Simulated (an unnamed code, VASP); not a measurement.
# Cross-check of HfO2 between VASP and the unnamed code, part 2 of 2

One calculation is typed for both programs; each brings its own data sets. How far apart do they land? The cell is taken from a series of runs on this material, whose earlier steps may have relaxed, scaled, displaced or heated it; both programs get it as it stands.

VASP 6.6.1 and the unnamed code.

So far: The structure; VASP: zone-centre phonons, PBE, pair 1.

### 3. The unnamed code: zone-centre phonons, PBE, pair 1

Level of this step: the unnamed code beside VASP: Kohn-Sham DFT, plane waves, PBE (unnamed code).

The unnamed code runs on its PAW soft_1 files.

The same cell, functional and mesh now go to the unnamed code, which takes its cutoff from its data sets.

Contents of input.yaml:

```yaml
crystal:
  lattice:
    - [3.0869636377, 0.0, 0.0]
    - [-1.5434818188, 2.6733889308, 0.0]
    - [0.0, 0.0, 28.7]
  atoms:
    - { symbol: Hf, position: [0.3333333333, 0.6666666667, 0.3484320557] }
    - { symbol: O, position: [0.6666666667, 0.3333333333, 0.3892067657] }
    - { symbol: O, position: [0.6666666667, 0.3333333333, 0.3076573458] }
  periodic: [true, true, false]
kpoints:
  mp_grid: { grid: [12, 12, 1] }
hamiltonian:
  xc: pbe
  pseudopotentials: { kind: paw, paw: { folder: soft_1 } }
scf:
  occupations: { method: fixed }
output:
  eigenvalues: true
phonons:
  method: dfpt
```

The run is started by

```
$ dft run input.yaml --threads 4 --pin off --max-ram 16384MiB --backend cpu --events-out ev --progress --plain --runs-dir out
```

Numbers of over 12 decimals in the logs are rounded to 6 here.

Output:

```text
Warning: crystal.symmetry: narrowed to the stabiliser of the run's FFT grids — unitary ops 12 → 6. A phonons.method: dfpt run fills in the rows of the dynamical matrix that it does not solve by its symmetry operations, which is exact only for operations that map its FFT grids onto themselves: filled in by any other, the frequencies could depend on the order in which like atoms are typed, or, by more than the grids' own error, on where the crystal sits among the grids' points. Excluded: 6 operations. The run can therefore solve more perturbations, solve them on more k-points, or both, and cost more. [rest of the remark cut]
Engine: dft, aarch64-unknown-linux-gnu
Pseudopotentials: kind: paw
Pseudopotential: Hf, paw, valence charge 26, recommended cutoff 420 eV (normal), soft_1/Hf.paw
Pseudopotential: O, paw, valence charge 6, recommended cutoff 420 eV (normal), soft_1/O.paw
Functional definition: PBE
  parameter kappa = 0.804
  parameter beta = 0.066725
  exchange = pbe_x(kappa = kappa, mu = beta*pi^2/3)
  correlation = pbe_c(beta = beta)
Crystal: 3 atoms, lattice volume = 236.851 Å³
Basis set: ecut = 420 eV, 4607 PW (Γ), exchange–correlation on 48×48×384 points (8 copies of the dense FFT grid, shifted against one another)
Bands: 23, of which v1, the nominal top of the filled ones, is band 19 counted from 1 (18 counted from 0)
Symmetry: 12 space group operations
k-points: 43 of 144 (irreducible under 2 space group operations, time reversal used)
Non-local potential: Hf, projectors of the file, l = 0: 3, l = 1: 2, l = 2: 2, l = 3: 3
Non-local potential: O, projectors of the file, l = 0: 2, l = 1: 2, l = 2: 1
PAW form: soft (Blöchl's): semilocal exchange-correlation on the pseudo side does not see the compensation charge
PAW one-centre angular grid: Hf, 590 points (default); XC on 64 Gauss nodes
PAW one-centre angular grid: O, 110 points (default); XC on 64 Gauss nodes
Initial density: superposition of atomic densities (neutral atoms: chi_scale 0, normalization atom)
Initial wavefunctions: pseudopotential atomic-orbital guess
Functional: x = pbe(κ = 0.804, μ = 0.219515), c = pbe(β = 0.066725)
SCF iter   1: F=—  HF=-16864.116328 eV  |F-HF|=—  |Δ(HF+E_count)|=         —  Δρ=7.54e-2  dr2=1.53e1  ethr=3.10e-3  ⟨swp⟩=7.2  Hψ=5513  notcnv=0  defer=69
preconditioner: auto → Resta (q_TF=auto, 2.011 Å⁻¹)  ε∞=1.7  [insulator: Δε(μ)=5.428 eV  Ē_g=17.791 eV  n_scr=18 (ndim 8)  ℏωp=14.5 eV  f_vac=0.806  ε∞_Penn≈1.7  vacuum switching on, ρ_ref=2.3e-2 e/Å³]
SCF iter   2: F=—  HF=-16861.458897 eV  |F-HF|=—  |Δ(HF+E_count)|=    2.66e0  Δρ=5.70e-2  dr2=5.99e0  ethr=3.10e-3  ⟨swp⟩=5.4  Hψ=3762  notcnv=0  defer=53
SCF iter   3: F=—  HF=-16860.246823 eV  |F-HF|=—  |Δ(HF+E_count)|=    1.21e0  Δρ=1.23e-2  dr2=3.04e-1  ethr=3.10e-3  ⟨swp⟩=4.2  Hψ=2938  notcnv=0  defer=75
SCF iter   4: F=—  HF=-16860.217930 eV  |F-HF|=—  |Δ(HF+E_count)|=   2.89e-2  Δρ=4.81e-3  dr2=6.85e-2  ethr=8.00e-4  ⟨swp⟩=3.7  Hψ=2632  notcnv=0  defer=85
SCF iter   5: F=—  HF=-16860.197007 eV  |F-HF|=—  |Δ(HF+E_count)|=   2.09e-2  Δρ=1.72e-3  dr2=1.19e-2  ethr=1.80e-4  ⟨swp⟩=3.1  Hψ=2261  notcnv=0  defer=86
SCF iter   6: F=—  HF=-16860.194603 eV  |F-HF|=—  |Δ(HF+E_count)|=   2.40e-3  Δρ=3.96e-4  dr2=3.51e-4  ethr=3.13e-5  ⟨swp⟩=3.3  Hψ=2105  notcnv=0  defer=86
SCF iter   7: F=—  HF=-16860.194564 eV  |F-HF|=—  |Δ(HF+E_count)|=   3.91e-5  Δρ=1.12e-4  dr2=2.20e-5  ethr=9.25e-7  ⟨swp⟩=3.7  Hψ=2613  notcnv=0  defer=86
SCF iter   8: F=—  HF=-16860.194580 eV  |F-HF|=—  |Δ(HF+E_count)|=   1.57e-5  Δρ=3.89e-5  dr2=3.85e-6  ethr=5.78e-8  ⟨swp⟩=3.1  Hψ=2297  notcnv=0  defer=86
SCF iter   9: F=—  HF=-16860.194667 eV  |F-HF|=—  |Δ(HF+E_count)|=   8.71e-5  Δρ=6.50e-6  dr2=7.88e-8  ethr=1.01e-8  ⟨swp⟩=3.8  Hψ=2374  notcnv=0  defer=86
SCF iter  10: F=—  HF=-16860.194667 eV  |F-HF|=—  |Δ(HF+E_count)|=   2.27e-8  Δρ=6.70e-7  dr2=1.18e-9  ethr=2.07e-10  ⟨swp⟩=3.6  Hψ=2295  notcnv=0  defer=86
SCF iter  11: F=-16860.194667 eV  HF=-16860.194667 eV  |F-HF|=1.09e-11  |Δ(HF+E_count)|=  4.66e-10  Δρ=1.92e-7  dr2=6.27e-11  ethr=1.00e-12  ⟨swp⟩=20.0  Hψ=11072  notcnv=0
SCF 1 converged in 11 iterations: F = -16860.194667 eV  dr2 = 6.27e-11
  greatest PAW one-centre occupation: 0.999 electrons in one spin orbital (limit 2), on the Hf atom at site 0 (counted from 0), in its partial waves of l = 0
DFPT response loops at Γ: preconditioner auto → none (the input reference at scf.mixing.eps_inf says where Resta's filter doesn't serve); β = 0.50; Broyden in place of MSR1
SCF converged after 11 iterations
Free energy (F): -16860.194667 eV
Harris-Foulkes:  -16860.194667 eV  (|F-HF|=1.09e-11)
Internal energy: -16860.194667 eV  (E = F + TS)
E sigma→0 (E₀):  -16860.194667 eV
Fermi energy:    -8.255536 eV
--- Per-component energies (eV) ---
  E_band       = -859.252031
  E_kinetic    = 743.174961
  E_local      = -106037.808608  (includes V_loc(G=0)·N_el)
  E_nonlocal   = 167.418359
  E_hartree    = 52427.260379
  E_xc         = -409.629602
  E_vxc        = -437.345688  (∫ρ·V_xc dr)
  E_paw        = -8024.483143  (= ΣΔE_a)
  E_vpaw       = -149.212040  (= ΣTr[D̂ρ^β])
  E_aug_tail   = 0.001565  (compensation charges beyond the density's cutoff)
  E_ewald      = 44273.871423
  E_smearing   = -0.000000  (= −TS)
  E_closure    = -0.000000  (closes the sum)
  Σ components = -16860.194667   (vs F -16860.194667, Δ=0.00e0)
--- Band table (eV; the first three rows and the last of 43) ---
  k-point 0: bands = [... 15 lower, -11.2739, -9.9093, -9.9093, -8.4704, -4.5347, -2.7590, -2.0562, -2.0562]
  k-point 1: bands = [... 15 lower, -11.1679, -10.0239, -10.0023, -8.4063, -4.4455, -2.8754, -2.0125, -1.7450]
  k-point 2: bands = [... 15 lower, -10.8794, -10.2884, -10.2425, -8.3113, -4.8124, -2.1847, -1.9010, -1.8641]
  k-point 42: bands = [... 15 lower, -11.2114, -10.1874, -9.9572, -8.3771, -6.1512, -2.2568, -0.9455, -0.0591]
--- Phonons (Γ-DFPT): 6 representative perturbations + reference, on 43 of 144 k-points (Σ response iterations 27) ---
  ASR residual: 9.332e-5 → 0.000e0 eV/Å²; symmetrization residual: 9.980e-6 eV/Å²
  The last average, over the group as it would stand without the narrowing to the FFT grids, took up to 3.831e-6 eV/Å² of the zone centre's force constants
  ASR residual per site (eV/Å²): 9.33e-5 6.74e-5 7.03e-5
  Γ frequencies (cm⁻¹): -148.79 -148.79 0.00 0.00 0.00 376.19 376.19 552.55 684.01
  non-analytic LO–TO correction: not included (Born effective charges unavailable; polar crystals: no LO–TO splitting at Γ)
```

It took 47 s on 4 threads of Arm Neoverse V2, shared host; peak memory 1.1 GiB.

In the SCF lines HF is the Harris–Foulkes energy and dr2 the Hartree energy of the density residual, in eV; the loop may stop once dr2 is under the threshold and the program's other checks hold. Hψ counts applications of the Hamiltonian.

### 4. Comparison

Known differences besides the potentials themselves: fixed occupations in the unnamed code, narrow Gaussian smearing in VASP; the unnamed code cuts the interaction across the vacuum, VASP repeats the sheet with a dipole correction (LDIPOL); the data sets hold 38 valence electrons in the unnamed code (on its PAW soft_1 files) and 22 in VASP; the cutoff is 420 eV in the unnamed code and 600 eV in VASP. Total energies have different zeros and are not compared.

The two programs side by side:

```csv
quantity,unnamed code,VASP,difference
frequency 8 of the sorted lists (cm⁻¹),552.5,508.7,+43.8
```

That frequency is where the two lists differ most. Here are all the zone-centre modes by rising frequency (cm⁻¹; imaginary ones negative). Three are rigid translations and should lie at zero:

```csv
program,modes
unnamed code,"-148.8, -148.8, 0.0, 0.0, 0.0, 376.2, 376.2, 552.5, 684.0"
VASP,"-156.3, -156.3, -41.7, -0.1, -0.1, 371.2, 371.2, 508.7, 683.2"
```

Not compared: the zone-centre modes one by one (VASP has an acoustic mode far from zero). Where the cell holds vacuum, a pressure given here is an average over it and none of the material.

### 5. VASP: zone-centre phonons, PBE, pair 2

Second derivatives magnify differences that forces hide, and they need a tight electronic threshold.

Contents of INCAR:

```
SYSTEM = HfO2
PREC = Accurate
ENCUT = 600
EDIFF = 1E-08
NELM = 120
ISMEAR = 0
SIGMA = 0.01
LREAL = .FALSE.
ALGO = Normal
GGA = PE
NBANDS = 17
LASPH = .TRUE.
LORBIT = 11
LWAVE = .FALSE.
LCHARG = .FALSE.
ISIF = 2
LDIPOL = .TRUE.
IDIPOL = 3
DIPOL = 0.5 0.5 0.348
LVHAR = .TRUE.
IBRION = 8
GGA_COMPAT = .FALSE.
EFERMI = MIDGAP
NELMDL = -8
KPAR = 2
```

Contents of POSCAR:

```
HfO2
1.0
    3.0557821868      0.0000000000      0.0000000000
   -1.5278910934      2.7003928594      0.0000000000
    0.0000000000      0.0000000000     28.7000000000
Hf O
1 2
Direct
    0.3338948190      0.6677896381      0.3484320557
    0.6663859238      0.3327718476      0.3892073656
    0.6663859238      0.3327718476      0.3076567459
```

Contents of KPOINTS:

```
Automatic mesh
0
Gamma
12 12 1
0 0 0
```

Potentials, in the order of the species: Hf_pv and O (PBE family, release 64).

The run is started by

```
$ mpirun -np 2 vasp_std
```

Output:

```text
[... set-up lines as in an earlier step ...]
 entering main loop
       N       E                     dE             d eps       ncg     rms          rms(c)
DAV:   1     0.148699023885E+03    0.14870E+03   -0.10864E+04  1814   0.107E+03
DAV:   2    -0.135455696448E+02   -0.16224E+03   -0.15644E+03  2018   0.227E+02
DAV:   3    -0.332490098644E+02   -0.19703E+02   -0.19641E+02  1803   0.823E+01
DAV:   4    -0.335837242524E+02   -0.33471E+00   -0.33359E+00  2242   0.117E+01
[...]
DAV:  27    -0.281348215256E+02   -0.67615E-07   -0.95269E-11  1254   0.702E-05    0.205E-05
DAV:  28    -0.281348215408E+02   -0.15243E-07    0.11214E-10  1224   0.346E-05    0.740E-06
DAV:  29    -0.281348215494E+02   -0.86061E-08    0.14668E-10  1227   0.290E-05
   1 F= -.28134822E+02 E0= -.28134822E+02  d E =0.000000E+00
 Linear response reoptimize wavefunctions to high precision
DAV:   1    -0.281348215557E+02   -0.62466E-08    0.15566E-10  1412   0.250E-05
DAV:   2    -0.281348215557E+02   -0.65484E-10    0.16078E-10  1097   0.371E-06
 Linear response DOF=           6
 Linear response progress:
[...]
RMM:  14    -0.360484666168E+00   -0.22782E-07    0.19994E-08  2734   0.569E-05    0.667E-06
RMM:  15    -0.360484644535E+00    0.21633E-07    0.25410E-08  2731   0.561E-05    0.692E-06
RMM:  16    -0.360484650397E+00   -0.58622E-08    0.20654E-08  2794   0.590E-05    0.443E-06
 first order change of Fermi-energy   0.49243E-01
 force on displaced ion       2 direction 2 :  -0.000  -2.701   0.341
 Linear response progress:
  Degree of freedom:   6/  6
       N       E                     dE             d eps       ncg     rms          rms(c)
RMM:   1    -0.418357603354E+00   -0.41836E+00    0.23964E-01  3575   0.407E+00
RMM:   2    -0.390566740009E+00    0.27791E-01   -0.13089E-02  2396   0.795E-01    0.806E-01
RMM:   3    -0.390965376509E+00   -0.39864E-03   -0.76877E-03  2217   0.474E-01    0.514E-01
RMM:   4    -0.391164500504E+00   -0.19912E-03   -0.42761E-03  2229   0.366E-01    0.317E-01
[...]
RMM:  24    -0.391375217181E+00   -0.14374E-07   -0.16239E-07  2587   0.480E-05    0.189E-07
RMM:  25    -0.391375224717E+00   -0.75364E-08   -0.15559E-07  2485   0.474E-05    0.181E-07
RMM:  26    -0.391375227159E+00   -0.24416E-08   -0.15369E-07  2396   0.473E-05    0.714E-08
 first order change of Fermi-energy  -0.23323E+01
 force on displaced ion       2 direction 3 :   0.000   0.449 -19.685
 Linear response finished
```

OUTCAR, selected parts (step 5):

```text
  Total        1.2558139      0.2598419     -0.4600019      0.0000000      0.0000000      0.0000000
  in kB        8.4958069      1.7578768     -3.1119957      0.0000000      0.0000000      0.0000000
  external PRESSURE =       2.3805627 kB  Pullay stress =       0.0000000 kB

 POSITION                                       TOTAL-FORCE (eV/Angst)
 -----------------------------------------------------------------------------------
     -0.00000      1.80329     10.00000        -0.000000     -0.006058      0.000000
      1.52789      0.89861     11.17025         0.000000      0.003029     -0.160729
      1.52789      0.89861      8.82975         0.000000      0.003029      0.160729
 -----------------------------------------------------------------------------------
    total drift:                                0.000008     -0.000095     -0.000132

[... 2 further parts left out ...]
```

### 6. The unnamed code: zone-centre phonons, PBE, pair 2

The same cell, functional and mesh now go to the unnamed code, which takes its cutoff from its data sets.

The cell is taken from a series of runs on this material, whose earlier steps may have relaxed, scaled, displaced or heated it; both programs get it as it stands.

input.yaml, the sections that differ from step 3:

```yaml
crystal:
  lattice:
    - [3.0557821868, 0.0, 0.0]
    - [-1.5278910934, 2.7003928594, 0.0]
    - [0.0, 0.0, 28.7]
  atoms:
    - { symbol: Hf, position: [0.333894819, 0.6677896381, 0.3484320557] }
    - { symbol: O, position: [0.6663859238, 0.3327718476, 0.3892073656] }
    - { symbol: O, position: [0.6663859238, 0.3327718476, 0.3076567459] }
  periodic: [true, true, false]
# kpoints, hamiltonian, scf, output, phonons: as in step 3
```

The run is started by

```
$ dft run input.yaml --threads 4 --pin off --max-ram 16384MiB --backend cpu --events-out ev --progress --plain --runs-dir out
```

Output:

```text
[...]
Crystal: 3 atoms, lattice volume = 236.827 Å³
Basis set: ecut = 420 eV, 4591 PW (Γ), exchange–correlation on 48×48×384 points (8 copies of the dense FFT grid, shifted against one another)
Bands: 23, of which v1, the nominal top of the filled ones, is band 19 counted from 1 (18 counted from 0)
Symmetry: 4 space group operations
[...]
k-point 2: bands = [... 15 lower, -10.8110, -10.3097, -10.1876, -8.3154, -4.8398, -2.2373, -1.8930, -1.7330]
  k-point 42: bands = [... 15 lower, -11.2170, -10.1677, -10.0030, -8.3627, -6.1470, -2.1889, -1.0237, -0.0086]
[...]
ASR residual: 1.096e-4 → 0.000e0 eV/Å²; symmetrization residual: 3.239e-6 eV/Å²
[...]
ASR residual per site (eV/Å²): 1.30e-5 1.02e-4 1.10e-4
  Γ frequencies (cm⁻¹): -149.09 -148.84 0.00 0.00 0.00 374.89 377.23 552.73 684.05
[...]
[key lines of the parts left out:]
SCF converged after 12 iterations
Free energy (F): -16860.189565 eV
Fermi energy:    -8.247122 eV
```

Run time: 60 s. Hardware: 4 threads of Arm Neoverse V2, shared host; peak memory 1.1 GiB.

### 7. Comparison

What differs besides the data sets and the points named for the pairs above, as far as they apply: the data sets hold 38 valence electrons in the unnamed code (on its PAW soft_1 files) and 22 in VASP. Total energies have different zeros and are not compared.

Both answers:

```csv
quantity,unnamed code,VASP,difference
frequency 8 of the sorted lists (cm⁻¹),552.7,508.9,+43.9
```

That frequency is where the two lists differ most. Here are all the zone-centre modes by rising frequency (cm⁻¹; imaginary ones negative). Three are rigid translations and should lie at zero:

```csv
program,modes
unnamed code,"-149.1, -148.8, 0.0, 0.0, 0.0, 374.9, 377.2, 552.7, 684.0"
VASP,"-157.3, -156.8, -40.4, -0.1, -0.1, 370.0, 372.5, 508.9, 683.1"
```

Not compared: the zone-centre modes one by one (VASP has an acoustic mode far from zero). Where the cell holds vacuum, a pressure given here is an average over it and none of the material.

### 8. Summary of results

- difference in frequency 8 of the sorted lists (zone-centre phonons, PBE, pair 1): 44 cm⁻¹
- difference in frequency 8 of the sorted lists (zone-centre phonons, PBE, pair 2): 44 cm⁻¹

In words: The difference in frequency 8 of the sorted lists is 44 cm⁻¹ (zone-centre phonons, PBE, pair 1). The data sets hold unlike numbers of valence electrons (38 in the unnamed code and 22 in VASP), so part of the differences may come from the potentials. What causes the difference of the zone-centre phonons, PBE, pair 1 pair stays open here. What causes the difference of the zone-centre phonons, PBE, pair 2 pair stays open here. 1 further pair of this series is not shown here. Such differences can come from data sets, numerical settings and the points named under the comparisons, not from the functional's error against experiment.

### Correction: the dipole correction in a response run

The input of VASP's phonon run in step 5 combines linear response (IBRION = 8) with the dipole correction (LDIPOL). VASP doesn't warn of that, but in this version the combination can spoil the modes that move atoms along the normal. The modes show it: a free slab can be moved in any direction at no cost, so three of them must be zero, yet only two lie within 10 cm⁻¹ of zero.

The rerun leaves the dipole correction out. Changes to INCAR:

```diff
-LDIPOL = .TRUE.
-IDIPOL = 3
-DIPOL = 0.5 0.5 0.348
-LVHAR = .TRUE.
-KPAR = 2
+KPAR = 4
```

KPAR shares the k points among the ranks. The runs of the test:

| run | LDIPOL |
| --- | --- |
| first run | on |
| rerun | off |
| finite displacements | on |

The modes in cm⁻¹, with imaginary ones negative and each column sorted, so that a row need not be the same vibration throughout:

| no. | first run | rerun | finite displacements | unnamed code, unchanged |
| --- | --- | --- | --- | --- |
| 1 | -157.3 | -156.8 | -157.0 | -149.1 |
| 2 | -156.8 | -156.7 | -156.6 | -148.8 |
| 3 | -40.4 | -0.1 | 0.0 | 0.0 |
| 4 | -0.1 | -0.1 | 0.0 | 0.0 |
| 5 | -0.1 | 0.1 | 0.1 | 0.0 |
| 6 | 370.0 | 370.0 | 369.9 | 374.9 |
| 7 | 372.5 | 372.5 | 372.6 | 377.2 |
| 8 | 508.9 | 545.8 | 550.8 | 552.7 |
| 9 | 683.1 | 682.4 | 682.6 | 684.0 |

Finite displacements (IBRION = 6) are an independent check, and do work with the dipole correction. Row by row, the rerun and that check differ by at most 5.0 cm⁻¹. The first run was on 2 MPI ranks of Intel Xeon 6975P-C (Granite Rapids), shared host. The new runs used another build of VASP 6.6.1, on 4 MPI ranks of AMD EPYC (Zen 3) in a virtual machine, shared host.

Other runs of this study shared this setting, and were rerun too (modes are numbered from the lowest):

| run | quantity | first | rerun |
| --- | --- | --- | --- |
| PBE phonon run, first cell vector 3.087 Å | mode 3 (cm⁻¹) | -41.7 | -0.1 |
|  | mode 8 (cm⁻¹) | 508.7 | 545.7 |

Row by row, the first run and the rerun differ most at no. 3 (-40.4 against -0.1 cm⁻¹) and no. 8 (508.9 against 545.8 cm⁻¹). Row by row, the rerun and the unnamed code differ most at no. 1 (-156.8 against -149.1 cm⁻¹) and no. 2 (-156.7 against -148.8 cm⁻¹). These values supersede the first ones. Other numbers and conclusions above still rest on the first settings, and may be off too.

[Lines on the potential files, build, host, timing and source positions are cut from VASP's logs without a mark.]

[Logs are printed without paths, hosts, clocks, repeated set-up lines and the standing remarks that a program may print on its own settings, such as how far it seeks lower states.]

[Hosts, paths, dates, database ids (printed as entryN), source tags and the programs' standing remarks are cut or masked in the printed files.]

[VASP runs that did not converge can be left out without a line of their own.]
